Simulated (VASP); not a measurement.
# Al6N (P-3m1) in VASP: a series of runs

The runs below take Al6N through single point, relaxation of cell and atoms, with PBE.

Everything below comes from runs of VASP 6.6.1. Logs are shortened: lines on timing, memory, paths and dates and some standing lists are left out, and cuts for length are marked.

**1. The cell of the first run**

It takes space group P-3m1 (No. 164, trigonal). The conventional cell has a = 2.887 Å, b = 2.887 Å, c = 13.992 Å, α = 90.00°, β = 90.00°, γ = 120.00°. Within 2.7 Å of Al (site symmetry 3m) lie 3 N at 2.06 Å. Within 3.8 Å of Al (site symmetry 3m) lie 12 Al at 2.86 to 2.89 Å. Al (site symmetry 3m) has 12 Al at 2.83 to 2.89 Å and 1 N at 3.49 Å within 3.7 Å. Within 2.7 Å of N (site symmetry -3m) lie 6 Al at 2.06 Å.

**2. Single point, PBE**

Input file INCAR:

```
PREC     = Accurate       # precision mode
ENCUT    = 520            # plane-wave cutoff, eV
EDIFF    = 1E-7           # SCF threshold, eV
ISMEAR   = 0              # smearing method
SIGMA    = 0.2            # smearing width, eV
LREAL    = F              # projectors in reciprocal space
LASPH    = T              # aspherical terms in the spheres
NELM     = 60             # most SCF steps
ALGO     = Normal         # electronic algorithm
ISIF     = 2              # what is computed and relaxed
LWAVE    = F              # write WAVECAR
LCHARG   = F              # write CHGCAR
GGA      = PE             # functional
NBANDS   = 20             # bands
```

Input file KPOINTS:

```
regular mesh
0
Gamma
  6 6 2
```

Input file POSCAR:

```
Al6N
1.0
    2.8873959946      0.0000000000      0.0000000000
   -1.4436979973      2.5005582821      0.0000000000
    0.0000000000      0.0000000000     13.9917526466
Al N
6 1
Direct
    0.3333333333      0.6666666667      0.0862197418
    0.6666666667      0.3333333333      0.9137802582
    0.6666666667      0.3333333333      0.4170545634
    0.3333333333      0.6666666667      0.5829454366
    0.0000000000      0.0000000000      0.7504072124
    0.0000000000      0.0000000000      0.2495927876
    0.0000000000      0.0000000000      0.0000000000
```

Potentials or basis: VASP PAW PBE potentials, release 64 (Al, N).

On the command line:

```console
> cat potpaw_PBE.64/Al/POTCAR potpaw_PBE.64/N/POTCAR > POTCAR
> mpirun -np 1 vasp_std > vasp.out
```

OUTCAR:

```text
PREC = Accurate
   ENCUT = 520
   EDIFF = 1E-7
   ISMEAR = 0
   LREAL = F
   LASPH = T
   NELM = 60
   ISIF = 2
   GGA = PE

 ion  position               nearest neighbor table
   1  0.333  0.667  0.086-   7 2.06   7 2.06   7 2.06   6 2.83   6 2.83   6 2.83   2 2.93   2 2.93
                             2 2.93
   2  0.667  0.333  0.914-   7 2.06   7 2.06   7 2.06   5 2.83   5 2.83   5 2.83   1 2.93   1 2.93
                             1 2.93
   3  0.667  0.333  0.417-   4 2.86   4 2.86   4 2.86   6 2.88   6 2.88   6 2.88
   4  0.333  0.667  0.583-   3 2.86   3 2.86   3 2.86   5 2.88   5 2.88   5 2.88
   5  0.000  0.000  0.750-   2 2.83   2 2.83   2 2.83   4 2.88   4 2.88   4 2.88
   6  0.000  0.000  0.250-   1 2.83   1 2.83   1 2.83   3 2.88   3 2.88   3 2.88
   7  0.000  0.000  0.000-   1 2.06   2 2.06   1 2.06   2 2.06   2 2.06   1 2.06

  LATTYP: Found a hexagonal cell.
 ALAT       =     2.8873959946
 C/A-ratio  =     4.8458031641

  Lattice vectors:

 A1 = (   2.8873959946,   0.0000000000,   0.0000000000)
 A2 = (  -1.4436979973,   2.5005582821,   0.0000000000)
 A3 = (   0.0000000000,   0.0000000000,  13.9917526466)

Analysis of symmetry for initial positions (statically):
=====================================================================
 Subroutine PRICEL returns:
 Original cell was already a primitive cell.

 Routine SETGRP: Setting up the symmetry group for a
 hexagonal supercell.

 Subroutine GETGRP returns: Found 12 space group operations
 (whereof 12 operations were pure point group operations)
 out of a pool of 24 trial point group operations.

The static configuration has the point symmetry D_3d.

Analysis of symmetry for dynamics (positions and initial velocities):
=====================================================================
 Subroutine PRICEL returns:
 Original cell was already a primitive cell.

 Routine SETGRP: Setting up the symmetry group for a
 hexagonal supercell.

 Subroutine GETGRP returns: Found 12 space group operations
 (whereof 12 operations were pure point group operations)
 out of a pool of 24 trial point group operations.

The dynamic configuration has the point symmetry D_3d.

 Subroutine INISYM returns: Found 12 space group operations
 (whereof 12 operations are pure point group operations),
 and found     1 'primitive' translations

----------------------------------------------------------------------------------------

                                     Primitive cell

  volume of cell :     101.0219

  direct lattice vectors                    reciprocal lattice vectors
     2.887395995  0.000000000  0.000000000     0.346332821  0.199955347  0.000000000
    -1.443697997  2.500558282  0.000000000     0.000000000  0.399910695  0.000000000
     0.000000000  0.000000000 13.991752647     0.000000000  0.000000000  0.071470675

  length of vectors
     2.887395995  2.887395995 13.991752647     0.399910695  0.399910695  0.071470675

  position of ions in fractional coordinates (direct lattice)
     0.333333333  0.666666667  0.086219742
     0.666666667  0.333333333  0.913780258
     0.666666667  0.333333333  0.417054563
     0.333333333  0.666666667  0.582945437
     0.000000000  0.000000000  0.750407212
     0.000000000  0.000000000  0.249592788
     0.000000000  0.000000000  0.000000000

  ion indices of the primitive-cell ions
   primitive index   ion index
                 1           1
                 2           2
                 3           3
                 4           4
                 5           5
                 6           6
                 7           7

----------------------------------------------------------------------------------------

 KPOINTS: regular mesh

Automatic generation of k-mesh.
 Grid dimensions read from file:
 generate k-points for:    6    6    2

 Generating k-lattice:

  Cartesian coordinates                     Fractional coordinates (reciprocal lattice)
     0.057722137  0.033325891  0.000000000     0.166666667 -0.000000000  0.000000000
     0.000000000  0.066651782  0.000000000     0.000000000  0.166666667  0.000000000
     0.000000000  0.000000000  0.035735337     0.000000000  0.000000000  0.500000000

  Length of vectors
     0.066651782  0.066651782  0.035735337

  Shift w.r.t. Gamma in fractional coordinates (k-lattice)
     0.000000000  0.000000000  0.000000000

 Subroutine IBZKPT returns following result:
 ===========================================

 Found     14 irreducible k-points:

 Following reciprocal coordinates:
            Coordinates               Weight
  0.000000  0.000000  0.000000      1.000000
  0.166667 -0.000000  0.000000      6.000000
  0.333333  0.000000  0.000000      6.000000
  0.500000  0.000000  0.000000      3.000000
  0.166667  0.166667  0.000000      6.000000
  0.333333  0.166667  0.000000     12.000000
  0.333333  0.333333  0.000000      2.000000
  0.000000  0.000000  0.500000      1.000000
  0.166667 -0.000000  0.500000      6.000000
  0.333333  0.000000  0.500000      6.000000
  0.500000  0.000000  0.500000      3.000000
  0.166667  0.166667  0.500000      6.000000
  0.333333  0.166667  0.500000     12.000000
  0.333333  0.333333  0.500000      2.000000
   k-points           NKPTS =     14   k-points in BZ     NKDIM =     14   number of bands    NBANDS=     20
   number of dos      NEDOS =    301   number of ions     NIONS =      7
   total plane-waves  NPLWV =  62208
   dimension x,y,z NGX =    24 NGY =   24 NGZ =  108
   dimension x,y,z NGXF=    48 NGYF=   48 NGZF=  216
   ions per type =               6   1
   NGX,Y,Z   is equivalent  to a cutoff of  13.82, 13.82, 12.83 a.u.
   NGXF,Y,Z  is equivalent  to a cutoff of  27.64, 27.64, 25.66 a.u.
 SYSTEM =  unknown system
   PREC   = accura    normal or accurate (medium, high low for compatibility)
   ISTART =      0    job   : 0-new  1-cont  2-samecut
   ICHARG =      2    charge: 1-file 2-atom 10-const
   ISPIN  =      1    spin polarized calculation?
   LNONCOLLINEAR =      F non collinear calculations
   LSORBIT =      F    spin-orbit coupling
   LASPH  =      T    aspherical Exc in radial PAW
   ENCUT  =  520.0 eV  38.22 Ry    6.18 a.u.   5.37  5.37 26.02*2*pi/ulx,y,z
   NELM   =     60;   NELMIN=  2; NELMDL= -5     # of ELM steps
   EDIFF  = 0.1E-06   stopping-criterion for ELM
   LREAL  =      F    real-space projection
   EDIFFG = 0.1E-05   stopping-criterion for IOM
   NSW    =      0    number of steps for IOM
   IBRION =     -1    ionic relax: 0-MD 1-quasi-New 2-CG
   NFREE  =      0    steps in history (QN), initial steepest desc. (CG)
   ISIF   =      2    stress and relaxation
   ISYM   =      2    0-nonsym 1-usesym 2-fastsym
   POTIM  = 0.5000    time-step for ionic-motion
   TEBEG  =    0.0;   TEEND  =   0.0 temperature during run
   PSTRESS=    0.0 pullay stress
   NELECT =      23.0000    total number of electrons
   NUPDOWN=      -1.0000    fix difference up-down
   EMIN   =  10.00;   EMAX   =-10.00  energy-range for DOS
   EFERMI =   0.00;   METHOD = LEGACY
   ISMEAR =     0;   SIGMA  =   0.20  broadening in eV -4-tet -1-fermi 0-gaus
   EFERMI_NEDOS =   21; number of points for ismear=-14 and -15
   IALGO  =     38    algorithm
   IMIX   =      4    mixing-type and parameters
     AMIX     =   0.40;   BMIX     =  1.00
     AMIX_MAG =   1.60;   BMIX_MAG =  1.00
  volume/ion in A,a.u.               =      14.43        97.39
  Fermi-wavevector in a.u.,A,eV,Ry     =   0.999645  1.889054 13.596157  0.999289
  Thomas-Fermi vector in A             =   2.131948
   LORBIT       =      0    0 simple, 1 ext, 2 COOP (PROOUT), +10 PAW based schemes
   GGA     = PE    functional components
   LHFCALC =     F    Hartree Fock is set to
   AEXX    =    0.0000 exact exchange contribution
   IVDW    =     0    specifies the selected vdW correction
   LEPSILON=     F    determine dielectric tensor
   LRPA    =     F    only Hartree local field effects (RPA)
 non-spin polarized calculation
 Gauss-broadening in eV      SIGMA  =   0.20
  energy-cutoff  :      520.00
  volume of cell :      101.02
 maximum number of plane-waves:      2789
 NGX is ok and might be reduce to    24
   NGX = 11   NGY = 11   NGZ = 53

 number of electron      22.9999999 magnetization

 Free energy of the ion-electron system (eV)
  ---------------------------------------------------
  ext. energy  EPLUGINS =         0.00000000
  ---------------------------------------------------
  free energy    TOTEN  =       -32.24464271 eV

  energy without entropy =      -32.20297555  energy(sigma->0) =      -32.22380913

 E-fermi :   8.4878     XC(G=0): -10.4818

 val. band max:        8.4053112789   @ k =   0.3333   0.1667   0.0000
 cond. band min:       8.5761877562   @ k =   0.1667  -0.0000   0.0000
 fundamental gap:      0.1708764772
 Fermi energy:         8.4877522167

 k-point     1 :       0.0000    0.0000    0.0000
  band No.  band energies     occupation
      1      -9.6919      2.00000
      2      -2.2628      2.00000
      3      -2.2609      2.00000
      4      -0.5495      2.00000
      5      -0.4956      2.00000
      6       2.5711      2.00000
[... 12 lines left out ...]
     19      19.1776      0.00000
     20      19.2069      0.00000

 k-point     2 :       0.1667   -0.0000    0.0000
  band No.  band energies     occupation
      1      -9.2645      2.00000
      2      -1.6410      2.00000
      3      -1.6107      2.00000
      4       0.0498      2.00000
      5       0.1226      2.00000
      6       3.1159      2.00000
[... 12 lines left out ...]
     19      16.2898      0.00000
     20      16.6261      0.00000

 k-point     3 :       0.3333    0.0000    0.0000
  band No.  band energies     occupation
      1      -8.1769      2.00000
      2       0.1200      2.00000
      3       0.2541      2.00000
      4       0.6602      2.00000
      5       1.7589      2.00000
      6       2.1891      2.00000
[... 12 lines left out ...]
     19      14.6129      0.00000
     20      14.9182      0.00000

 k-point     4 :       0.5000    0.0000    0.0000
  band No.  band energies     occupation
      1      -7.4059      2.00000
      2      -0.8400      2.00000
      3       1.8577      2.00000
      4       3.5166      2.00000
      5       3.5353      2.00000
      6       3.8904      2.00000
[... 12 lines left out ...]
     19      13.4226      0.00000
     20      14.0521      0.00000

 k-point     5 :       0.1667    0.1667    0.0000
  band No.  band energies     occupation
      1      -8.4965      2.00000
      2      -0.4426      2.00000
      3      -0.3220      2.00000
      4       1.1348      2.00000
      5       1.2080      2.00000
      6       2.0641      2.00000
[... 12 lines left out ...]
     19      13.6347      0.00000
     20      14.0336      0.00000
[... 123 lines left out ...]
      6       4.1557      2.00000
[... 12 lines left out ...]
     19      13.9789      0.00000
     20      14.1476      0.00000

 k-point    12 :       0.1667    0.1667    0.5000
  band No.  band energies     occupation
      1      -8.4965      2.00000
      2      -0.5979      2.00000
      3       0.1861      2.00000
      4       0.2906      2.00000
      5       1.6886      2.00000
      6       2.5262      2.00000
[... 12 lines left out ...]
     19      13.5883      0.00000
     20      13.6826      0.00000

 k-point    13 :       0.3333    0.1667    0.5000
  band No.  band energies     occupation
      1      -7.4592      2.00000
      2      -0.1387      2.00000
      3       1.5399      2.00000
      4       2.4368      2.00000
      5       2.8389      2.00000
      6       3.0317      2.00000
[... 12 lines left out ...]
     19      12.1086      0.00000
     20      12.7674      0.00000

 k-point    14 :       0.3333    0.3333    0.5000
  band No.  band energies     occupation
      1      -7.0549      2.00000
      2       0.6754      2.00000
      3       0.6754      2.00000
      4       2.4562      2.00000
      5       5.3245      2.00000
      6       5.3245      2.00000
[... 12 lines left out ...]
     19      10.9257      0.00000
     20      12.8046      0.00000

------------------------ aborting loop because EDIFF is reached ----------------------------------------

  FORCE on cell =-STRESS in cart. coord.  units (eV):
  Direction    XX          YY          ZZ          XY          YZ          ZX
  --------------------------------------------------------------------------------------
  -------------------------------------------------------------------------------------
  Total       -0.2418958     -0.2418958      0.2342847      0.0000000      0.0000000     -0.0000000
  in kB       -3.8363962     -3.8363962      3.7156871      0.0000000      0.0000000     -0.0000000
  external PRESSURE =      -1.3190351 kB  Pullay stress =       0.0000000 kB

 VOLUME and BASIS-vectors are now :
 -----------------------------------------------------------------------------
  energy-cutoff  :      520.00
  volume of cell :      101.02
      direct lattice vectors                 reciprocal lattice vectors
     2.887395995  0.000000000  0.000000000     0.346332821  0.199955347  0.000000000
    -1.443697997  2.500558282  0.000000000     0.000000000  0.399910695  0.000000000
     0.000000000  0.000000000 13.991752647     0.000000000  0.000000000  0.071470675

 POSITION                                       TOTAL-FORCE (eV/Angst)
 -----------------------------------------------------------------------------------
     -0.00000      1.66704      1.20637         0.000000      0.000000      0.020072
      1.44370      0.83352     12.78539        -0.000000     -0.000000     -0.020072
      1.44370      0.83352      5.83532        -0.000000      0.000000     -0.007437
     -0.00000      1.66704      8.15643         0.000000     -0.000000      0.007437
      0.00000      0.00000     10.49951        -0.000000     -0.000000     -0.000702
      0.00000      0.00000      3.49224        -0.000000      0.000000      0.000702
      0.00000      0.00000      0.00000        -0.000000      0.000000      0.000000
 -----------------------------------------------------------------------------------
    total drift:                                0.000000      0.000000     -0.000000

  FREE ENERGIE OF THE ION-ELECTRON SYSTEM (eV)
  ---------------------------------------------------
  free  energy   TOTEN  =       -32.2446427149 eV

  energy  without entropy=      -32.2029755508  energy(sigma->0) =      -32.22380913
```

It took 24 s on 1 thread of AMD EPYC 9R45 (Zen 5), shared host; peak memory 0.2 GiB.

Results:

| Quantity | Value |
| --- | --- |
| Free energy | -32.2446 eV |
| Pressure | -0.1 GPa |
| Largest force | 0.020 eV/Å |

Forces in eV/Å, atoms in the order of the input:
```
Al   0.000  0.000  0.020
Al   0.000  0.000 -0.020
Al   0.000  0.000 -0.007
Al   0.000  0.000  0.007
Al   0.000  0.000 -0.001
Al   0.000  0.000  0.001
N    0.000  0.000  0.000
```

Stress tensor (GPa, compression positive):
```
-0.38  0.00  0.00
 0.00 -0.38  0.00
 0.00  0.00  0.37
```

Levels at points of the mesh, in eV from the Fermi level:
```tsv
k point	band 9	band 10	band 11	band 12	band 13	band 14
(0.00, 0.00, 0.00)	-2.73	-1.56	-0.61	3.77	3.84	6.59
(0.50, 0.00, 0.00)	-3.34	-3.30	-2.27	-1.19	-0.09	0.19
(0.00, 0.00, 0.50)	-2.73	-2.73	1.06	1.99	4.77	6.50
(0.50, 0.00, 0.50)	-3.76	-2.54	-2.22	-1.36	-0.94	0.69
```

Caveat: the k points lie up to 0.42 Å⁻¹ apart.

**3. Relaxation of cell and atoms, PBE**

This run uses another cell than the first one, of 14.20 Å³/atom, 0.984 times its volume.

Input file INCAR:

```
SYSTEM = Al6N
PREC = Accurate
ENCUT = 600
EDIFF = 1E-6
ISMEAR = 0
SIGMA = 0.2
LREAL = .FALSE.
LASPH = .TRUE.
NELM = 100
ALGO = Normal
ISIF = 3
LWAVE = .FALSE.
LCHARG = .FALSE.
GGA = PE
IBRION = 2
NSW = 36
EDIFFG = -0.08
```

Input file KPOINTS:

```
regular mesh
0
G
  6 6 2
  0 0 0
```

Input file POSCAR:

```
Al6N
1.0
    2.9000000000      0.0000000000      0.0000000000
   -1.4500000000      2.5114736700      0.0000000000
    0.0000000000      0.0000000000     13.6500000000
Al N
6 1
Direct
    0.3333333300      0.6666666700      0.0900000000
    0.6666666700      0.3333333300      0.9100000000
    0.6666666700      0.3333333300      0.4200000000
    0.3333333300      0.6666666700      0.5800000000
    0.0000000000      0.0000000000      0.7420000000
    0.0000000000      0.0000000000      0.2580000000
    0.0000000000      0.0000000000      0.0000000000
```

Potentials or basis: VASP PAW PBE potentials, release 64 (Al, N).

On the command line:

```console
> cat potpaw_PBE.64/Al/POTCAR potpaw_PBE.64/N/POTCAR > POTCAR
> mpirun -np 1 vasp_std > vasp.out
```

Wall time 64 s (1 thread of AMD EPYC 9R45 (Zen 5), shared host); peak memory 0.21 GiB.

It converged, with:

* Free energy: -32.2454 eV
* Relaxed volume: 14.40 Å³/atom
* Relaxed cell: a = 2.873 Å, b = 2.873 Å, c = 14.099 Å, α = 90.00°, β = 90.00°, γ = 120.00°
* Space group after relaxing (to 0.05 Å): P-3m1 (No. 164)
* Energy gained by relaxing: 14.9 meV/atom
* Ionic steps: 6
* Pressure after relaxing: 0.2 GPa
* Largest force after relaxing: 0.063 eV/Å

Forces on the atoms (eV/Å):
```
Al   0.000  0.000  0.020
Al   0.000  0.000 -0.020
Al   0.000  0.000 -0.063
Al   0.000  0.000  0.063
Al   0.000  0.000  0.045
Al   0.000  0.000 -0.045
N    0.000  0.000  0.000
```

Stress tensor (GPa, compression positive):
```
0.32 0.00 0.00
0.00 0.32 0.00
0.00 0.00 0.00
```

The path:
```
step  energy change (eV)  largest force (eV/Å)  pressure (GPa)  volume (Å³)
   1              0.0000                0.4686            0.78        99.42
   2             -0.0509                0.4062           -0.12       100.40
   3             -0.0819                0.2989           -1.22       102.01
   4             -0.0966                0.2685            0.82       100.34
   5             -0.0974                0.1976            0.43       100.64
   6             -0.1042                0.0630            0.22       100.78
```

Final structure:
```
Al N
1.0
     2.87297    0.00000    0.00000
    -1.43648    2.48806    0.00000
     0.00000    0.00000   14.09876
Al N
6 1
Direct
  0.33333 0.66667 0.08588
  0.66667 0.33333 0.91412
  0.66667 0.33333 0.41823
  0.33333 0.66667 0.58177
  0.00000 0.00000 0.74969
  0.00000 0.00000 0.25031
  0.00000 0.00000 0.00000
```

Levels at points of the mesh, in eV from the Fermi level:
```csv
k point,band 7,band 8,band 9,band 10,band 11,band 12,band 13,band 14,band 15
"(0.00, 0.00, 0.00)",-5.60,-2.60,-2.60,-1.66,-0.75,3.68,3.86,6.46,8.83
"(0.50, 0.00, 0.00)",-4.01,-3.87,-3.31,-3.24,-2.22,-1.16,-0.08,0.21,1.06
"(0.00, 0.00, 0.50)",-4.06,-3.24,-2.60,-2.60,0.91,1.90,4.87,6.35,9.35
"(0.50, 0.00, 0.50)",-4.20,-4.01,-3.72,-2.51,-2.16,-1.31,-0.94,0.70,2.20
```

Caveat: the k points lie up to 0.42 Å⁻¹ apart in the final cell; the bands computed are all filled at some k points, so no gap is given; the relaxation stopped at a loose force limit of 0.08 eV/Å, so its end isn't a converged minimum.

(Continued in part 2 of 2.)

A second look at the settings:

There is a warning in the output of one of the VASP runs behind these results (Al6N, PBE, 6×6×2 mesh):

```
Your highest band is occupied at some k-points! Unless you are
performing a calculation for an insulator or semiconductor, without
unoccupied bands, you have included TOO FEW BANDS!! Please increase
the parameter NBANDS in file INCAR to ensure that the highest band
is unoccupied at all k-points. It is always recommended to include
a few unoccupied bands to accelerate the convergence of
molecular-dynamics runs (even for insulators or semiconductors),
since the presence of unoccupied bands improves wavefunction
prediction and helps to suppress 'band-crossings'.
```

With 15 bands the highest one wasn't always empty. A run without an empty band can't tell whether further states should be occupied, and if they should, its results are off.

The run was repeated with this line in the INCAR, and nothing else changed:

```
NBANDS = 21
```

The warning no longer appears.

|  | first run | second run |
| --- | --- | --- |
| energy per atom, σ → 0 (eV) | -4.6034 | -4.6034 |
| relaxed volume per atom (Å³) | 14.40 | 14.40 |
| relaxed length of the first cell vector (Å) | 2.873 | 2.873 |
| relaxed length of the third cell vector (Å) | 14.099 | 14.096 |

Here the values hardly move, which could only be known by checking.

Both runs used VASP 6.6.1, the later one in a build with local bug fixes. The second took 99 s on one core of an Intel Xeon Platinum 8375C, on a shared host.
